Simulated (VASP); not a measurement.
# GaN (Fm-3m) in VASP: G0W0 quasiparticle levels with LDA

Aim: the G0W0 quasiparticle levels of GaN with LDA.

All numbers are computed with VASP 6.6.1; they aren't measurements. Logs are shortened: lines on timing, memory, paths and dates and some standing lists are left out, and cuts for length are marked.

## (1) The cell of the first run

The structure is cubic, space group Fm-3m (No. 225). Conventional cell: a = 4.270 Å, b = 4.270 Å, c = 4.270 Å, α = 90.00°, β = 90.00°, γ = 90.00°. Ga (site symmetry m-3m) has 6 N at 2.14 Å within 2.8 Å. Within 2.8 Å of N (site symmetry m-3m) lie 6 Ga at 2.14 Å.

## (2) G0W0 quasiparticle levels, LDA

Input file POSCAR:

```
GaN
1.0
    0.0000000000      2.1352350000      2.1352350000
    2.1352350000      0.0000000000      2.1352350000
    2.1352350000      2.1352350000      0.0000000000
Ga N
1 1
Direct
    0.0000000000      0.0000000000      0.0000000000
    0.5000000000      0.5000000000      0.5000000000
```

Input file INCAR.step1:

```
SYSTEM = GaN
PREC = Accurate ; ENCUT = 500
EDIFF = 1E-8 ; ISMEAR = 0
SIGMA = 0.01 ; LREAL = .False.
LASPH = .True. ; NELM = 80
ALGO = Normal ; LWAVE = .True.
LCHARG = .False. ; GGA = CA
```

Input file INCAR.step2:

```
SYSTEM = GaN
PREC = Accurate ; ENCUT = 500
EDIFF = 1E-8 ; ISMEAR = 0
SIGMA = 0.01 ; LREAL = .False.
LASPH = .True. ; NELM = 1
ALGO = Exact ; LWAVE = .True.
LCHARG = .False. ; GGA = CA
NBANDS = 69 ; LOPTICS = .True.
ISTART = 1
```

Input file INCAR.step3:

```
SYSTEM = GaN
PREC = Accurate ; ENCUT = 500
EDIFF = 1E-8 ; ISMEAR = 0
SIGMA = 0.01 ; LREAL = .False.
LASPH = .True. ; ALGO = EVGW0
LWAVE = .False. ; LCHARG = .False.
GGA = CA ; NELMGW = 1
NBANDS = 69 ; ENCUTGW = 100.0
NOMEGA = 48 ; PRECFOCK = Fast
ISTART = 1 ; NBANDSGW = 17
```

Input file KPOINTS:

```
regular mesh
0
Gamma
  4 4 4
  0 0 0
```

Potentials or basis: VASP PAW LDA potentials, release 64 (Ga_d_GW, N_GW).

Run with:

```console
cat potpaw_LDA.64/Ga_d_GW/POTCAR potpaw_LDA.64/N_GW/POTCAR > POTCAR
cp INCAR.step1 INCAR
mpirun -np 1 vasp_std > vasp.out
cp INCAR.step2 INCAR
mpirun -np 1 vasp_std > vasp.out
cp INCAR.step3 INCAR
mpirun -np 1 vasp_std > vasp.out
```

OUTCAR:

```text
SYSTEM = GaN
   PREC = Accurate
   ENCUT = 500
   EDIFF = 1E-8
   ISMEAR = 0
   LREAL = .False.
   LASPH = .True.
   GGA = CA
   NELMGW = 1
   ENCUTGW = 100.0
   PRECFOCK = Fast
   ISTART = 1

 ion  position               nearest neighbor table
   1  0.000  0.000  0.000-   2 2.14   2 2.14   2 2.14   2 2.14   2 2.14   2 2.14
   2  0.500  0.500  0.500-   1 2.14   1 2.14   1 2.14   1 2.14   1 2.14   1 2.14

  LATTYP: Found a face centered cubic cell.
 ALAT       =     4.2704700000

  Lattice vectors:

 A1 = (   0.0000000000,   2.1352350000,   2.1352350000)
 A2 = (   2.1352350000,   0.0000000000,   2.1352350000)
 A3 = (   2.1352350000,   2.1352350000,   0.0000000000)

Analysis of symmetry for initial positions (statically):
=====================================================================
 Subroutine PRICEL returns:
 Original cell was already a primitive cell.

 Routine SETGRP: Setting up the symmetry group for a
 face centered cubic supercell.

 Subroutine GETGRP returns: Found 48 space group operations
[... 9 lines left out ...]

 Routine SETGRP: Setting up the symmetry group for a
 face centered cubic supercell.

 Subroutine GETGRP returns: Found 48 space group operations
[... 11 lines left out ...]
                                     Primitive cell

  volume of cell :      19.4700

  direct lattice vectors                    reciprocal lattice vectors
     0.000000000  2.135235000  2.135235000    -0.234166263  0.234166263  0.234166263
     2.135235000  0.000000000  2.135235000     0.234166263 -0.234166263  0.234166263
     2.135235000  2.135235000  0.000000000     0.234166263  0.234166263 -0.234166263

  length of vectors
     3.019678296  3.019678296  3.019678296     0.405587864  0.405587864  0.405587864

  position of ions in fractional coordinates (direct lattice)
     0.000000000  0.000000000  0.000000000
     0.500000000  0.500000000  0.500000000

  ion indices of the primitive-cell ions
   primitive index   ion index
                 1           1
                 2           2

----------------------------------------------------------------------------------------

 KPOINTS: regular mesh

Automatic generation of k-mesh.
 Grid dimensions read from file:
 generate k-points for:    4    4    4

 Generating k-lattice:

  Cartesian coordinates                     Fractional coordinates (reciprocal lattice)
    -0.058541566  0.058541566  0.058541566     0.250000000  0.000000000  0.000000000
     0.058541566 -0.058541566  0.058541566     0.000000000  0.250000000  0.000000000
     0.058541566  0.058541566 -0.058541566     0.000000000  0.000000000  0.250000000

  Length of vectors
     0.101396966  0.101396966  0.101396966

  Shift w.r.t. Gamma in fractional coordinates (k-lattice)
     0.000000000  0.000000000  0.000000000

 Subroutine IBZKPT returns following result:
 ===========================================

 Found      8 irreducible k-points:

 Following reciprocal coordinates:
            Coordinates               Weight
  0.000000  0.000000  0.000000      1.000000
  0.250000  0.000000  0.000000      8.000000
  0.500000  0.000000  0.000000      4.000000
  0.250000  0.250000  0.000000      6.000000
  0.500000  0.250000  0.000000     24.000000
 -0.250000  0.250000  0.000000     12.000000
  0.500000  0.500000  0.000000      3.000000
 -0.250000  0.500000  0.250000      6.000000
   k-points           NKPTS =      8   k-points in BZ     NKDIM =     64   number of bands    NBANDS=     69
   number of dos      NEDOS =    301   number of ions     NIONS =      2
   total plane-waves  NPLWV =  13824
   dimension x,y,z NGX =    24 NGY =   24 NGZ =   24
   dimension x,y,z NGXF=    48 NGYF=   48 NGZF=   48
   ions per type =               1   1
   NGX,Y,Z   is equivalent  to a cutoff of  13.21, 13.21, 13.21 a.u.
   NGXF,Y,Z  is equivalent  to a cutoff of  26.43, 26.43, 26.43 a.u.
 SYSTEM =  GaN
   PREC   = accura    normal or accurate (medium, high low for compatibility)
   ISTART =      1    job   : 0-new  1-cont  2-samecut
   ICHARG =      0    charge: 1-file 2-atom 10-const
   ISPIN  =      1    spin polarized calculation?
   LNONCOLLINEAR =      F non collinear calculations
   LSORBIT =      F    spin-orbit coupling
   LASPH  =      T    aspherical Exc in radial PAW
   ENCUT  =  500.0 eV  36.75 Ry    6.06 a.u.   5.51  5.51  5.51*2*pi/ulx,y,z
   NELM   =     60;   NELMIN=  2; NELMDL=  0     # of ELM steps
   EDIFF  = 0.1E-07   stopping-criterion for ELM
   LREAL  =      F    real-space projection
   EDIFFG = 0.1E-06   stopping-criterion for IOM
   NSW    =      0    number of steps for IOM
   IBRION =     -1    ionic relax: 0-MD 1-quasi-New 2-CG
   NFREE  =      0    steps in history (QN), initial steepest desc. (CG)
   ISIF   =      0    stress and relaxation
   ISYM   =      3    0-nonsym 1-usesym 2-fastsym
   POTIM  = 0.5000    time-step for ionic-motion
   TEBEG  =    0.0;   TEEND  =   0.0 temperature during run
   PSTRESS=    0.0 pullay stress
   NELECT =      18.0000    total number of electrons
   NUPDOWN=      -1.0000    fix difference up-down
   EMIN   =  10.00;   EMAX   =-10.00  energy-range for DOS
   EFERMI =   0.00;   METHOD = LEGACY
   ISMEAR =     0;   SIGMA  =   0.01  broadening in eV -4-tet -1-fermi 0-gaus
   EFERMI_NEDOS =   21; number of points for ismear=-14 and -15
   IALGO  =     38    algorithm
   IMIX   =      4    mixing-type and parameters
     AMIX     =   0.40;   BMIX     =  1.00
     AMIX_MAG =   1.60;   BMIX_MAG =  1.00
  volume/ion in A,a.u.               =       9.74        65.70
  Fermi-wavevector in a.u.,A,eV,Ry     =   1.594814  3.013761 34.605481  2.543431
  Thomas-Fermi vector in A             =   2.692830
   LORBIT       =      0    0 simple, 1 ext, 2 COOP (PROOUT), +10 PAW based schemes
   GGA     = CA    functional components
   LHFCALC =     T    Hartree Fock is set to
   PRECFOCK=fast      Normal, Fast or Accurate (Low or Medium for compatibility)
   ENCUT4O =  -1.0   cutoff for four orbital integrals eV
   NKREDX  =     1    reduce k-point grid by
   NKREDY  =     1    reduce k-point grid by
   NKREDZ  =     1    reduce k-point grid by
   AEXX    =    1.0000 exact exchange contribution
   HFSCREEN=    0.0000 screening length (either q_TF or 0.3 A-1)
   HFSCREENC=   0.0000 screening length for correlation (either q_TF or 0.3 A-1)
   ENCUTFOCK=  -1.0 apply spherical cutoff to Coloumb kernel
   IVDW    =     0    specifies the selected vdW correction
   LEPSILON=     F    determine dielectric tensor
   LRPA    =     F    only Hartree local field effects (RPA)
   LRPAFORCE           =     F    calculate RPA forces
   ENCUTGW             = 100.0    cutoff for response function in eV
   ENCUTGWSOFT         =  80.0    soft cutoff for Coulomb kernel in GW response function in eV
   ENCUTLF             =  -1.0    cutoff for local field effects
   NELMGW              =     1    number of iterations in solving QP/BSE equation
   NELMHF              =     1    number of iterations in the inner HF iteration
   NKREDLFX            =     1    NKREDLFY  =   1   NKREDLFZ  =   1
 non-spin polarized calculation
 Gauss-broadening in eV      SIGMA  =   0.01
  energy-cutoff  :      500.00
  volume of cell :       19.47
 maximum number of plane-waves:       531
 NGX is ok and might be reduce to    24
  NGX = 14; NGY = 14; NGZ = 14
   NGX = 11   NGY = 11   NGZ = 11
 maximum number of plane-waves:        59
 NGX is ok and might be reduce to    10

 QP shifts <psi_nk| G(iteration)W_0 |psi_nk>: iteration 1
 for sc-GW calculations column KS-energies equals QP-energies in previous step
 and V_xc(KS)=  KS-energies - (<T + V_ion + V_H > + <T+V_H+V_ion>^1  + <V_x>^1)

 k-point   1 :       0.0000    0.0000    0.0000
  band No.  KS-energies  QP-energies   sigma(KS)   V_xc(KS)     V^pw_x(r,r')   Z            occupation Imag(sigma)

      1      -9.7748     -10.4662     -15.4642     -14.4851     -24.0357       0.7062       2.0000       1.4237
      2      -7.1582     -10.1194     -25.8887     -21.8215     -34.9759       0.7281       2.0000       0.2578
      3      -7.1582     -10.1194     -25.8887     -21.8215     -34.9759       0.7281       2.0000       0.2578
      4      -7.1582     -10.1194     -25.8887     -21.8215     -34.9759       0.7281       2.0000       0.2578
      5      -7.0665     -10.1084     -26.1794     -22.0033     -35.4280       0.7284       2.0000       0.3053
      6      -7.0665     -10.1084     -26.1794     -22.0033     -35.4280       0.7284       2.0000       0.3053
[... 9 lines left out ...]
     16      22.1366      23.2329     -11.8077     -13.2584      -4.5349       0.7557       0.0000      -0.5778
     17      22.9341      23.3860      -9.0296      -9.6070      -2.4634       0.7826       0.0000      -0.3615

 k-point   2 :       0.2500    0.0000    0.0000
  band No.  KS-energies  QP-energies   sigma(KS)   V_xc(KS)     V^pw_x(r,r')   Z            occupation Imag(sigma)

      1      -8.6330      -9.3228     -15.8865     -14.8869     -24.2372       0.6901       2.0000       1.2662
      2      -7.1918     -10.1663     -25.9035     -21.8131     -35.0976       0.7272       2.0000       0.3027
      3      -7.1918     -10.1663     -25.9035     -21.8131     -35.0976       0.7272       2.0000       0.3027
      4      -7.1826     -10.0902     -25.6482     -21.6511     -34.7118       0.7274       2.0000       0.2786
      5      -7.0397     -10.0488     -26.1082     -21.9846     -35.2658       0.7297       2.0000       0.2741
      6      -7.0397     -10.0488     -26.1082     -21.9846     -35.2658       0.7297       2.0000       0.2741
[... 9 lines left out ...]
     16      24.4119      25.1691     -11.6984     -12.6557      -5.4146       0.7910       0.0000      -0.4619
     17      31.2135      32.0342     -10.3845     -11.4102      -3.1398       0.8001       0.0000      -1.0196

 k-point   3 :       0.5000    0.0000    0.0000
  band No.  KS-energies  QP-energies   sigma(KS)   V_xc(KS)     V^pw_x(r,r')   Z            occupation Imag(sigma)

      1      -7.3260     -10.1580     -25.1785     -21.2803     -34.1758       0.7265       2.0000       0.3075
      2      -7.2890     -10.2258     -25.7437     -21.6938     -34.9630       0.7251       2.0000       0.3262
      3      -7.2890     -10.2258     -25.7437     -21.6938     -34.9630       0.7251       2.0000       0.3262
      4      -6.9469      -9.9646     -26.2214     -22.0861     -35.3738       0.7298       2.0000       0.2649
      5      -6.9469      -9.9646     -26.2214     -22.0861     -35.3738       0.7298       2.0000       0.2649
      6      -6.6376      -7.3656     -17.0088     -15.9631     -25.1396       0.6961       2.0000       1.0607
[... 9 lines left out ...]
     16      29.3117      30.1455     -12.5143     -13.5919      -4.9486       0.7738       0.0000      -1.0684
     17      31.3697      32.3670     -10.9326     -12.1658      -3.6181       0.8087       0.0000      -1.1486

 k-point   4 :       0.2500    0.2500    0.0000
  band No.  KS-energies  QP-energies   sigma(KS)   V_xc(KS)     V^pw_x(r,r')   Z            occupation Imag(sigma)

      1      -8.6286      -9.7818     -18.0725     -16.4189     -26.7389       0.6974       2.0000       1.0703
      2      -7.2400     -10.1811     -25.7354     -21.6955     -34.8022       0.7280       2.0000       0.2618
      3      -7.0427     -10.0232     -26.0285     -21.9416     -35.1324       0.7293       2.0000       0.2586
      4      -7.0427     -10.0232     -26.0285     -21.9416     -35.1324       0.7293       2.0000       0.2586
      5      -7.0152     -10.0683     -26.2479     -22.0589     -35.5059       0.7289       2.0000       0.3036
      6      -6.8498      -9.2787     -23.5746     -20.2150     -32.4001       0.7230       2.0000       0.5064
[... 37 lines left out ...]
      2      -7.2134     -10.1764     -25.8840     -21.7975     -35.1506       0.7251       2.0000       0.3359
      3      -7.1949     -10.0366     -25.3267     -21.4140     -34.3445       0.7263       2.0000       0.3065
      4      -7.1660     -10.1017     -25.7510     -21.7185     -34.8218       0.7280       2.0000       0.2695
      5      -7.0187     -10.0099     -26.0867     -21.9866     -35.1938       0.7295       2.0000       0.2545
      6      -6.0894      -7.9476     -21.5528     -18.9878     -29.9950       0.7245       2.0000       0.6625
[... 9 lines left out ...]
     16      26.9196      27.7025     -12.0790     -13.0845      -4.8029       0.7787       0.0000      -0.8505
     17      32.5903      33.7938     -11.0029     -12.4874      -3.9656       0.8107       0.0000      -1.0793

 k-point   7 :       0.5000    0.5000    0.0000
  band No.  KS-energies  QP-energies   sigma(KS)   V_xc(KS)     V^pw_x(r,r')   Z            occupation Imag(sigma)

      1      -8.5630     -10.6325     -22.3211     -19.3729     -31.5592       0.7019       2.0000       0.6620
      2      -7.3223     -10.2370     -25.5793     -21.5681     -34.6255       0.7266       2.0000       0.2650
      3      -6.9637     -10.0228     -26.3144     -22.1147     -35.5828       0.7284       2.0000       0.3030
      4      -6.8983      -9.9099     -26.2475     -22.1240     -35.3775       0.7304       2.0000       0.2535
      5      -6.8983      -9.9099     -26.2475     -22.1240     -35.3775       0.7304       2.0000       0.2535
      6      -3.8586      -5.4804     -21.6502     -19.4599     -29.7124       0.7404       2.0000       0.6315
[... 9 lines left out ...]
     16      33.8154      35.1870     -13.1928     -14.8379      -6.4757       0.8337       0.0000      -1.2369
     17      35.8738      36.9616      -9.8564     -11.2016      -2.6300       0.8087       0.0000      -1.1063

 k-point   8 :      -0.2500    0.5000    0.2500
  band No.  KS-energies  QP-energies   sigma(KS)   V_xc(KS)     V^pw_x(r,r')   Z            occupation Imag(sigma)

      1      -8.2605     -10.4331     -22.7837     -19.7013     -31.9981       0.7048       2.0000       0.6158
      2      -7.1467     -10.0892     -25.7841     -21.7451     -34.8548       0.7285       2.0000       0.2669
      3      -7.1467     -10.0892     -25.7841     -21.7451     -34.8548       0.7285       2.0000       0.2669
      4      -7.1268     -10.1207     -25.9928     -21.8802     -35.2552       0.7280       2.0000       0.3287
      5      -6.8983      -9.9101     -26.2475     -22.1241     -35.3782       0.7304       2.0000       0.2537
      6      -4.0449      -5.5806     -21.3748     -19.2853     -29.5014       0.7349       2.0000       0.6619
[... 9 lines left out ...]
     16      33.5960      34.9089     -13.0316     -14.6025      -5.8561       0.8358       0.0000      -1.4625
     17      35.9080      37.3723     -12.8680     -14.6508      -4.6434       0.8214       0.0000      -1.9048
```

Wall time 30 s (1 thread of Intel Xeon 6975P-C (Granite Rapids), shared host); peak memory 0.18 GiB.

What came out:

```
Band gap on the k mesh, mean-field level : 0.30 eV, indirect (least direct gap 2.41 eV)
Quasiparticle gap                        : 1.27 eV
Least direct quasiparticle gap           : 3.22 eV
```

Caveat: the k points lie up to 0.64 Å⁻¹ apart; screening cutoff and mesh are small and nothing is extrapolated, so the quasiparticle values aren't converged. A k mesh can miss the band edges.

Refining the calculation:

There is a warning in the output of the VASP run above:

```
Automatic setting of frequency mesh for GW failed. Frequency mesh
properly not suitable for determining QP energies. Consider
increasing number of kpoints.
```

The frequency grid, with NOMEGA = 48 and OMEGAMAX left to VASP, is too coarse for a Kohn–Sham gap of 0.30 eV. The warning speaks of k-points, but it appears when OMEGAMAX/NOMEGA is more than about half the Kohn–Sham gap, and a denser frequency grid ends it on the same k mesh.

The run was repeated with these lines in the INCAR, and nothing else changed:

```
NOMEGA = 224
OMEGAMAX = 30
```

The warning no longer appears. A third run, with NOMEGA = 336, tests whether that is enough.

|  | first run | second run | third run |
| --- | --- | --- | --- |
| quasiparticle gap (eV) | 1.27 | 1.28 | 1.28 |
| least direct quasiparticle gap (eV) | 3.22 | 3.19 | 3.18 |

Here the coarse grid did little harm: the three values of the gap lie within 0.01 eV, and those of the direct gap within 0.04 eV. That could only be known by checking. The k mesh, the bands and the response cutoff are unchanged, so this says nothing about their convergence.

All runs used VASP 6.6.1, the later ones in a build with local bug fixes that don't change this comparison. The second took 40 s on one core of an Intel Xeon Platinum 8375C, on a shared host.
